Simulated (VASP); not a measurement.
# HgS: GW quasiparticle gap

Aim: the quasiparticle gap of HgS, and what it costs to get it. The cell has space group P3_221, a computed entry that need not be the common form of this compound. The start is a computed cell from the Materials Project.

Program: VASP 6.6.1. Level of theory: PBE; plane waves and PAW (Hg_sv_GW, S_GW), in the first sound run; inputs show where later runs differ. Results are calculated unless marked as measured.

## Step 1: Set-up

It takes space group P3_221 (No. 154, trigonal). Conventional cell: a = 4.431 Å, b = 4.431 Å, c = 9.746 Å, α = 90.00°, β = 90.00°, γ = 120.00°. Nearest to Hg lie 2 S at 2.39 Å. Nearest to S lie 2 Hg at 2.39 Å. Farther neighbours and most contacts between anions are not listed.

As a file:

```cif
data_structure
_symmetry_space_group_name_H-M 'P 1'
_symmetry_Int_Tables_number 1
_cell_length_a 4.4307
_cell_length_b 4.4307
_cell_length_c 9.7456
_cell_angle_alpha 90.000
_cell_angle_beta 90.000
_cell_angle_gamma 120.000
_cell_volume 165.69
loop_
_atom_site_label
_atom_site_type_symbol
_atom_site_fract_x
_atom_site_fract_y
_atom_site_fract_z
_atom_site_occupancy
Hg1 Hg 0.24155 0.00000 0.66667 1
Hg2 Hg 0.75845 0.75845 0.00000 1
Hg3 Hg 0.00000 0.24155 0.33333 1
S4 S 0.54349 0.00000 0.16667 1
S5 S 0.45651 0.45651 0.50000 1
S6 S 0.00000 0.54349 0.83333 1
```

## Step 2: Ground state

The orbitals come from a self-consistent PBE run with a tight EDIFF and a narrow smearing. KPOINTS_OPT adds the bands along a path, which shows whether the mesh holds the band edges.

INCAR

```
SYSTEM = HgS
PREC = Accurate
ENCUT = 330
EDIFF = 1E-08
NELM = 100
ISMEAR = 0
SIGMA = 0.01
LREAL = .FALSE.
ALGO = Normal
GGA = PE
NBANDS = 48
LORBIT = 11
LWAVE = .TRUE.
LCHARG = .FALSE.
KPAR = 2
```

POSCAR

```
HgS
1.0
    4.4307081365      0.0000000000      0.0000000000
   -2.2153540683      3.8371058030      0.0000000000
    0.0000000000      0.0000000000      9.7455910000
Hg S
3 3
Direct
    0.2415500000      0.0000000000      0.6666666700
    0.7584500000      0.7584500000      0.0000000000
    0.0000000000      0.2415500000      0.3333333300
    0.5434880000      0.0000000000      0.1666666700
    0.4565120000      0.4565120000      0.5000000000
    0.0000000000      0.5434880000      0.8333333300
```

KPOINTS

```
Automatic mesh
0
Gamma
3 3 2
0 0 0
```

KPOINTS_OPT

```
Line mode
12
Line-mode
Reciprocal
  0.00000000   0.00000000   0.00000000 GAMMA
  0.50000000   0.00000000   0.00000000 M

  0.50000000   0.00000000   0.00000000 M
  0.33333333   0.33333333   0.00000000 K

  0.33333333   0.33333333   0.00000000 K
  0.00000000   0.00000000   0.00000000 GAMMA

  0.00000000   0.00000000   0.00000000 GAMMA
  0.00000000   0.00000000   0.50000000 A

  0.00000000   0.00000000   0.50000000 A
  0.50000000   0.00000000   0.50000000 L

  0.50000000   0.00000000   0.50000000 L
  0.33333333   0.33333333   0.50000000 H

  0.33333333   0.33333333   0.50000000 H
  0.00000000   0.00000000   0.50000000 A

  0.50000000   0.00000000   0.50000000 L
  0.50000000   0.00000000   0.00000000 M

  0.33333333   0.33333333   0.00000000 K
  0.33333333   0.33333333   0.50000000 H
```

Potentials, in the order of the species: Hg_sv_GW and S_GW (PBE family, release 64).

On the command line:

```
> mpirun -np 8 vasp_std
```

Log:

```text
[banner, memory and clock lines left out]
running    8 mpi-ranks, on    1 nodes
 distrk:  each k-point on    4 cores,    2 groups
 distr:  one band on    1 cores,    4 groups

 POSCAR found type information on POSCAR HgS
 POSCAR found :  2 types and       6 ions
|                                                                             |
|           W    W    AA    RRRRR   N    N  II  N    N   GGGG   !!!           |
|           W    W   A  A   R    R  NN   N  II  NN   N  G    G  !!!           |
|           W    W  A    A  R    R  N N  N  II  N N  N  G       !!!           |
|           W WW W  AAAAAA  RRRRR   N  N N  II  N  N N  G  GGG   !            |
|           WW  WW  A    A  R   R   N   NN  II  N   NN  G    G                |
|           W    W  A    A  R    R  N    N  II  N    N   GGGG   !!!           |
|                                                                             |
|     For optimal performance we recommend to set                             |
|       NCORE = 2 up to number-of-cores-per-socket                            |
|     NCORE specifies how many cores store one orbital (NPAR=cpu/NCORE).      |
|     This setting can greatly improve the performance of VASP for DFT.       |
|     The default, NCORE=1 might be grossly inefficient on modern             |
|     multi-core architectures or massively parallel machines. Do your [...]  |
|     Unfortunately you need to use the default for GW and RPA                |
|     calculations (for HF NCORE is supported but not extensively tested      |
|     yet).                                                                   |
|                                                                             |

 LDA part: xc-table for (Slater+PW92), standard interpolation
 POSCAR, INCAR and KPOINTS ok, starting setup
 FFT: planning ... GRIDC
 FFT: planning ... GRID_SOFT
 FFT: planning ... GRID
 WAVECAR not read
 entering main loop
       N       E                     dE             d eps       ncg     rms          rms(c)
DAV:   1     0.829140298940E+03    0.82914E+03   -0.41487E+04   680   0.122E+03
DAV:   2     0.602293012680E+02   -0.76891E+03   -0.72081E+03   664   0.640E+02
DAV:   3    -0.119685792705E+02   -0.72198E+02   -0.70548E+02   776   0.158E+02
DAV:   4    -0.154350718773E+02   -0.34665E+01   -0.34586E+01   880   0.415E+01
DAV:   5    -0.155082709281E+02   -0.73199E-01   -0.73171E-01   832   0.469E+00    0.462E+01
DAV:   6    -0.135879639441E+02    0.19203E+01   -0.44184E+00   912   0.184E+01    0.352E+01
DAV:   7    -0.136744796976E+02   -0.86516E-01   -0.20239E+00   712   0.764E+00    0.481E+00
DAV:   8    -0.135386612076E+02    0.13582E+00   -0.47499E-01   752   0.407E+00    0.784E-01
DAV:   9    -0.135416787245E+02   -0.30175E-02   -0.55321E-02   672   0.104E+00    0.433E-01
DAV:  10    -0.135414854808E+02    0.19324E-03   -0.37544E-03   848   0.514E-01    0.135E-01
DAV:  11    -0.135415667808E+02   -0.81300E-04   -0.33240E-04   792   0.103E-01    0.146E-01
DAV:  12    -0.135415491708E+02    0.17610E-04   -0.13690E-04   872   0.865E-02    0.265E-02
DAV:  13    -0.135415515286E+02   -0.23578E-05   -0.14487E-05   736   0.169E-02    0.234E-02
DAV:  14    -0.135415524325E+02   -0.90392E-06   -0.26508E-06   808   0.768E-03    0.522E-03
DAV:  15    -0.135415525644E+02   -0.13192E-06   -0.47528E-07   808   0.355E-03    0.296E-03
DAV:  16    -0.135415525101E+02    0.54355E-07   -0.27493E-08   576   0.111E-03    0.457E-04
DAV:  17    -0.135415525158E+02   -0.57589E-08   -0.32028E-09   392   0.405E-04
   1 F= -.13541553E+02 E0= -.13541553E+02  d E =-.538878-159
 Start KPOINTS_OPT (optional k-point list driver)
k-point batch [1-6\108]
       N       E                     dE             ncg
DAV:   1    -0.613883387318E+04   -0.77526E+04      672
DAV:   2    -0.109457371705E+05   -0.48069E+04      664
DAV:   3    -0.114315995822E+05   -0.48586E+03      736
DAV:   4    -0.114577272259E+05   -0.26128E+02      920
DAV:   5    -0.114582775630E+05   -0.55034E+00      840
DAV:   6    -0.114582914355E+05   -0.13873E-01      856
DAV:   7    -0.114582921899E+05   -0.75441E-03      960
DAV:   8    -0.114582921993E+05   -0.93607E-05      928
DAV:   9    -0.114582921997E+05   -0.36658E-06      768
DAV:  10    -0.114582921997E+05   -0.11833E-07      536
DAV:  11    -0.114582921997E+05    0.16553E-09      424
[...]
k-point batch [103-108\108]
       N       E                     dE             ncg
DAV:   1    -0.634623194575E+04   -0.17707E+05      672
DAV:   2    -0.110785906859E+05   -0.47324E+04      688
DAV:   3    -0.114811607695E+05   -0.40257E+03      704
DAV:   4    -0.115036842797E+05   -0.22524E+02      912
DAV:   5    -0.115041201074E+05   -0.43583E+00      864
DAV:   6    -0.115041290269E+05   -0.89195E-02      936
DAV:   7    -0.115041293071E+05   -0.28018E-03      896
DAV:   8    -0.115041293158E+05   -0.87336E-05      952
DAV:   9    -0.115041293160E+05   -0.20596E-06      800
DAV:  10    -0.115041293160E+05   -0.80581E-08      520
 writing wavefunctions
```

Wall time 25 s (8 MPI ranks of Intel Xeon 6975P-C (Granite Rapids), shared host); peak memory 1.4 GiB.

Lines that name or quote the potential files are left out of all logs, and their timing lines are given in words.

Parts of OUTCAR (step 2):

```text
ion  position               nearest neighbor table
   1  0.242  0.000  0.667-   6 2.39   5 2.39
   2  0.758  0.758  0.000-   6 2.39   4 2.39
   3  0.000  0.242  0.333-   4 2.39   5 2.39
   4  0.543  0.000  0.167-   3 2.39   2 2.39
   5  0.457  0.457  0.500-   3 2.39   1 2.39
   6  0.000  0.543  0.833-   1 2.39   2 2.39

  LATTYP: Found a hexagonal cell.
 ALAT       =     4.4307081365
 C/A-ratio  =     2.1995560754

 Subroutine GETGRP returns: Found  6 space group operations
 (whereof  2 operations were pure point group operations)

The static configuration has the point symmetry C_2 .
 The point group associated with its full space group is D_3 .

 Found      6 irreducible k-points:

   k-points           NKPTS =      6   k-points in BZ     NKDIM =      6   number of bands    NBANDS=     48

   dimension x,y,z NGX =    28 NGY =   28 NGZ =   60
   dimension x,y,z NGXF=    56 NGYF=   56 NGZF=  120

   ENCUT  =  330.0 eV  24.25 Ry    4.92 a.u.   6.56  6.56 14.44*2*pi/ulx,y,z

   NELECT =      78.0000    total number of electrons

 k-points in reciprocal lattice and weights: Automatic mesh
   0.00000000  0.00000000  0.00000000       0.056
   0.33333333 -0.00000000  0.00000000       0.333
   0.33333333  0.33333333  0.00000000       0.111
   0.00000000  0.00000000  0.50000000       0.056
   0.33333333 -0.00000000  0.50000000       0.333
   0.33333333  0.33333333  0.50000000       0.111

 average (electrostatic) potential at core
       1 -90.8961       2 -90.8961       3 -90.8961       4 -91.6291       5 -91.6291
       6 -91.6291

 E-fermi :   2.4769

 k-point     1 :       0.0000    0.0000    0.0000
  band No.  band energies     occupation
    ...
     35       1.0823      2.00000
     36       1.0823      2.00000
     37       2.1874      2.00000
     38       2.2754      2.00000
     39       2.2754      2.00000
     40       3.9651      0.00000
     41       5.7350      0.00000
     42       5.7350      0.00000
     43       6.9685      0.00000
     44       6.9685      0.00000
    ...

 k-point     2 :       0.3333   -0.0000    0.0000
  band No.  band energies     occupation
    ...
     35       0.4373      2.00000
     36       0.8712      2.00000
     37       1.4450      2.00000
     38       1.8378      2.00000
     39       2.0336      2.00000
     40       4.9245      0.00000
     41       5.3218      0.00000
     42       5.8930      0.00000
     43       6.0991      0.00000
     44       7.6719      0.00000
    ...

 k-point     3 :       0.3333    0.3333    0.0000
  band No.  band energies     occupation
    ...
     35       0.1788      2.00000
     36       0.1788      2.00000
     37       1.5144      2.00000
     38       1.7229      2.00000
     39       1.7230      2.00000
     40       5.1298      0.00000
     41       5.2631      0.00000
     42       5.2631      0.00000
     43       7.5323      0.00000
     44       7.6402      0.00000
    ...

  Total       -1.1015656     -1.1015656     -1.7163683      0.0000000      0.0000000     -0.0000000
  in kB      -10.6521155    -10.6521155    -16.5972437      0.0000000      0.0000000     -0.0000000
  external PRESSURE =     -12.6338249 kB  Pullay stress =       0.0000000 kB

  energy-cutoff  :      330.00
  volume of cell :      165.69
      direct lattice vectors                 reciprocal lattice vectors
     4.430708136  0.000000000  0.000000000     0.225697557  0.130306545  0.000000000
    -2.215354068  3.837105803  0.000000000     0.000000000  0.260613090  0.000000000
     0.000000000  0.000000000  9.745591000     0.000000000  0.000000000  0.102610504

 POSITION                                       TOTAL-FORCE (eV/Angst)
 -----------------------------------------------------------------------------------
      1.07024      0.00000      6.49706        -0.021152      0.000000      0.000000
      1.68024      2.91025      0.00000         0.010576      0.018318     -0.000000
     -0.53512      0.92685      3.24853         0.010576     -0.018318     -0.000000
      2.40804      0.00000      1.62427         0.060101      0.000000      0.000000
      1.01134      1.75168      4.87280        -0.030051     -0.052049     -0.000000
     -1.20402      2.08542      8.12133        -0.030051      0.052049     -0.000000
 -----------------------------------------------------------------------------------
    total drift:                               -0.000073      0.000032     -0.000000

  FREE ENERGIE OF THE ION-ELECTRON SYSTEM (eV)
  ---------------------------------------------------
  free  energy   TOTEN  =       -13.5415525158 eV

  energy  without entropy=      -13.5415525158  energy(sigma->0) =      -13.54155252

 total charge
# of ion       s       p       d       f       tot
--------------------------------------------------
    1        2.568   6.437   8.902   0.018  17.925
    2        2.568   6.437   8.902   0.018  17.925
    3        2.568   6.437   8.902   0.018  17.925
    4        1.347   2.275   0.034   0.000   3.656
    5        1.347   2.275   0.034   0.000   3.656
    6        1.347   2.275   0.034   0.000   3.656
--------------------------------------------------
tot         11.744  26.138  26.807   0.053  64.742

[... 3 further parts left out ...]
```

This step gave:

```
free energy (TOTEN)               : -13.54 eV
Fermi energy                      : 2.477 eV
pressure                          : -1.263 GPa
least gap on mesh and path        : 1.662 eV
least direct gap on mesh and path : 1.690 eV
```

The highest empty bands on the path are converged less tightly, to about 0.1 eV. The electronic bands at the labelled points (eV, zero at the valence-band top; v1 is the highest filled band, c1 the lowest empty one):

| point | v4 | v3 | v2 | v1 | c1 | c2 | c3 | c4 |
| --- | --- | --- | --- | --- | --- | --- | --- | --- |
| Γ | -1.22 | -0.12 | -0.03 | -0.03 | 1.66 | 3.43 | 3.43 | 4.67 |
| 0.45 of the way | -1.22 | -0.71 | -0.36 | -0.14 | 2.33 | 3.33 | 3.79 | 4.12 |
| M | -1.57 | -0.74 | -0.53 | -0.40 | 2.25 | 3.12 | 3.28 | 3.56 |
| 0.45 of the way | -1.54 | -0.75 | -0.65 | -0.57 | 2.44 | 3.06 | 3.46 | 4.09 |
| K | -2.12 | -0.79 | -0.58 | -0.58 | 2.83 | 2.96 | 2.96 | 5.23 |
| 0.45 of the way | -1.38 | -0.79 | -0.78 | -0.23 | 2.81 | 3.09 | 3.61 | 4.46 |
| Γ | -1.22 | -0.12 | -0.03 | -0.03 | 1.66 | 3.43 | 3.43 | 4.67 |
| 0.45 of the way | -1.19 | -0.08 | -0.06 | 0.00 | 1.85 | 3.10 | 3.37 | 4.49 |
| A | -1.15 | -0.08 | -0.02 | -0.02 | 2.44 | 2.44 | 3.24 | 4.51 |
| 0.45 of the way | -1.20 | -0.58 | -0.40 | -0.17 | 2.63 | 2.85 | 3.78 | 4.16 |
| L | -1.47 | -1.37 | -0.46 | -0.44 | 2.33 | 3.03 | 3.35 | 4.00 |
| 0.45 of the way | -1.67 | -1.35 | -0.72 | -0.43 | 2.60 | 3.04 | 3.77 | 3.97 |
| H | -1.72 | -1.30 | -1.30 | -0.52 | 3.04 | 3.40 | 3.40 | 4.91 |
| 0.45 of the way | -1.36 | -0.70 | -0.60 | -0.37 | 2.68 | 2.98 | 3.63 | 4.55 |
| A | -1.15 | -0.08 | -0.02 | -0.02 | 2.44 | 2.44 | 3.24 | 4.51 |
| jump to L | -1.47 | -1.37 | -0.46 | -0.44 | 2.33 | 3.03 | 3.35 | 4.00 |
| 0.45 of the way | -1.53 | -1.07 | -0.51 | -0.41 | 2.47 | 2.74 | 3.49 | 3.80 |
| M | -1.57 | -0.74 | -0.53 | -0.40 | 2.25 | 3.12 | 3.28 | 3.56 |
| jump to K | -2.12 | -0.79 | -0.58 | -0.58 | 2.83 | 2.96 | 2.96 | 5.23 |
| 0.55 of the way | -1.87 | -1.05 | -1.03 | -0.47 | 2.96 | 3.11 | 3.28 | 5.05 |
| H | -1.72 | -1.30 | -1.30 | -0.52 | 3.04 | 3.40 | 3.40 | 4.91 |

Of the projections kept (Hg, S), the largest for each band there, as a share of the weight inside these atoms' spheres; weight between the spheres isn't counted:

| point | v4 | v3 | v2 | v1 | c1 | c2 | c3 | c4 |
| --- | --- | --- | --- | --- | --- | --- | --- | --- |
| Γ | S 0.81 | S 0.88 | S 0.82 | S 0.82 | S 0.62 | S 0.51 | S 0.51 | Hg 0.69 |
| M | S 0.79 | S 0.74 | S 0.75 | S 0.77 | Hg 0.55 | S 0.51 | Hg 0.51 | Hg 0.75 |
| K | S 0.68 | S 0.78 | S 0.75 | S 0.75 | Hg 0.64 | Hg 0.53 | Hg 0.53 | Hg 0.50 |
| Γ | S 0.81 | S 0.88 | S 0.82 | S 0.82 | S 0.62 | S 0.51 | S 0.51 | Hg 0.69 |
| A | S 0.74 | S 0.86 | S 0.81 | S 0.81 | S 0.63 | S 0.63 | Hg 0.78 | S 0.51 |
| L | S 0.68 | S 0.62 | S 0.78 | S 0.80 | S 0.52 | S 0.59 | Hg 0.77 | Hg 0.51 |

The cell has a gap of 1.66 eV on mesh and path. Spin-orbit coupling is left out, which can shift or reorder these edges. Forces of up to 0.060 eV/Å remain in these settings.

## Step 3: Empty bands, functional PBE

The next step needs empty bands that the ground-state run didn't converge, so the Hamiltonian is diagonalised exactly for NBANDS bands, in a single step. LOPTICS writes the k-derivatives of the orbitals (WAVEDER), which give the long-wavelength limit of the screening.

INCAR

```
SYSTEM = HgS
PREC = Accurate
ENCUT = 330
ISMEAR = 0
SIGMA = 0.01
LREAL = .FALSE.
GGA = PE
NBANDS = 624
ALGO = Exact
NELM = 1
LWAVE = .TRUE.
LCHARG = .FALSE.
LOPTICS = .TRUE.
NEDOS = 1000
CSHIFT = 0.1
```

POSCAR is that of step 2.

KPOINTS is that of step 2.

On the command line:

```
> mpirun -np 8 vasp_std
```

Log:

```text
[banner, memory and clock lines left out]
running    8 mpi-ranks, on    1 nodes
 distrk:  each k-point on    8 cores,    1 groups
 distr:  one band on    1 cores,    8 groups

 POSCAR found type information on POSCAR HgS
 POSCAR found :  2 types and       6 ions
 [... a notice as in an earlier step ...]

 LDA part: xc-table for (Slater+PW92), standard interpolation
 found WAVECAR, reading the header
  number of bands has changed, file:    48 present:   624
  trying to continue reading WAVECAR, but it might fail
 POSCAR, INCAR and KPOINTS ok, starting setup
 FFT: planning ... GRIDC
 FFT: planning ... GRID_SOFT
 FFT: planning ... GRID
 reading WAVECAR
 random initialization beyond band           48
 the WAVECAR file was read successfully
 initial charge from wavefunction
 entering main loop
       N       E                     dE             d eps       ncg     rms          rms(c)
DIA:   1    -0.135415525042E+02   -0.13542E+02    0.00000E+00     0   0.000E+00
   1 F= -.13541553E+02 E0= -.13541553E+02  d E =-.373728-106
 writing wavefunctions
 optical routines
 imaginary and real dielectric function
 recalculating local potential from charge density
 direction            1
 direction            2
 direction            3
```

It took 15 s on 8 MPI ranks; peak memory 2.2 GiB.

OUTCAR, selected parts (step 3):

```text
 Found      6 irreducible k-points:

   k-points           NKPTS =      6   k-points in BZ     NKDIM =      6   number of bands    NBANDS=    624

   NELECT =      78.0000    total number of electrons

 E-fermi :   2.4415

 k-point     3 :       0.3333    0.3333    0.0000
  band No.  band energies     occupation
    ...
     35       0.1788      2.00000
     36       0.1788      2.00000
     37       1.5144      2.00000
     38       1.7230      2.00000
     39       1.7230      2.00000
     40       5.1298      0.00000
     41       5.2631      0.00000
     42       5.2631      0.00000
     43       7.5323      0.00000
     44       7.6402      0.00000
    ...

 k-point     6 :       0.3333    0.3333    0.5000
  band No.  band energies     occupation
    ...
     35       0.2542      2.00000
     36       0.5800      2.00000
     37       1.0024      2.00000
     38       1.0024      2.00000
     39       1.7856      2.00000
     40       5.3461      0.00000
     41       5.7047      0.00000
     42       5.7047      0.00000
     43       7.2146      0.00000
     44       7.2146      0.00000
    ...

  Total       -1.1013279     -1.1013279     -1.7161744      0.0000000      0.0000000      0.0000000
  in kB      -10.6498164    -10.6498164    -16.5953685      0.0000000      0.0000000      0.0000000
  external PRESSURE =     -12.6316671 kB  Pullay stress =       0.0000000 kB

 POSITION                                       TOTAL-FORCE (eV/Angst)
 -----------------------------------------------------------------------------------
      1.07024      0.00000      6.49706        -0.021135      0.000000      0.000000
      1.68024      2.91025      0.00000         0.010568      0.018304     -0.000000
     -0.53512      0.92685      3.24853         0.010568     -0.018304     -0.000000
      2.40804      0.00000      1.62427         0.060061      0.000000      0.000000
      1.01134      1.75168      4.87280        -0.030031     -0.052015     -0.000000
     -1.20402      2.08542      8.12133        -0.030031      0.052015     -0.000000
 -----------------------------------------------------------------------------------
    total drift:                               -0.000073      0.000032     -0.000000

  FREE ENERGIE OF THE ION-ELECTRON SYSTEM (eV)
  ---------------------------------------------------
  free  energy   TOTEN  =       -13.5415525042 eV

  energy  without entropy=      -13.5415525042  energy(sigma->0) =      -13.54155250

 plasma frequency squared (from intraband transitions) (eV^2)
  --------------------------------------------------------------------------------------
       0.000      -0.000      -0.000
      -0.000       0.000       0.000
       0.000       0.000       0.000

[... 13 parts as in an earlier step ...]
```

The gap is read on the k-mesh alone, so it is an upper bound where the band edges lie off the mesh, and a coarse mesh can show a gap where there is none.

A gap read on the k-mesh alone can miss the band edges.

This step gave:

```
gap on the k-mesh              : 1.678 eV
least direct gap on the k-mesh : 1.690 eV
```

WAVECAR now holds 624 bands for 78 electrons. Its independent-particle dielectric tensor has xx, yy, zz = 7.6, 7.6, 8.8 on this mesh. It isn't tested for convergence in mesh or bands and lacks local fields, and at a small direct gap a coarse mesh makes it too large, which overscreens the GW step.

(Continued in part 2 of 4.)

[Lines on the potential files, build, host, timing and source positions are cut from VASP's logs without a mark.]

[Logs are printed without paths, hosts, clocks, repeated set-up lines and the standing remarks that a program may print on its own settings, such as how far it seeks lower states.]

[Hosts, paths, dates, database ids (printed as entryN), source tags and the programs' standing remarks are cut or masked in the printed files.]

[Pressures printed for these runs are not shown converged in the cutoff: they can be off by several GPa and have the wrong sign.]

[In band tables of VASP the shares of atoms and orbitals are scaled to a sum of 1 inside the atoms' spheres.]
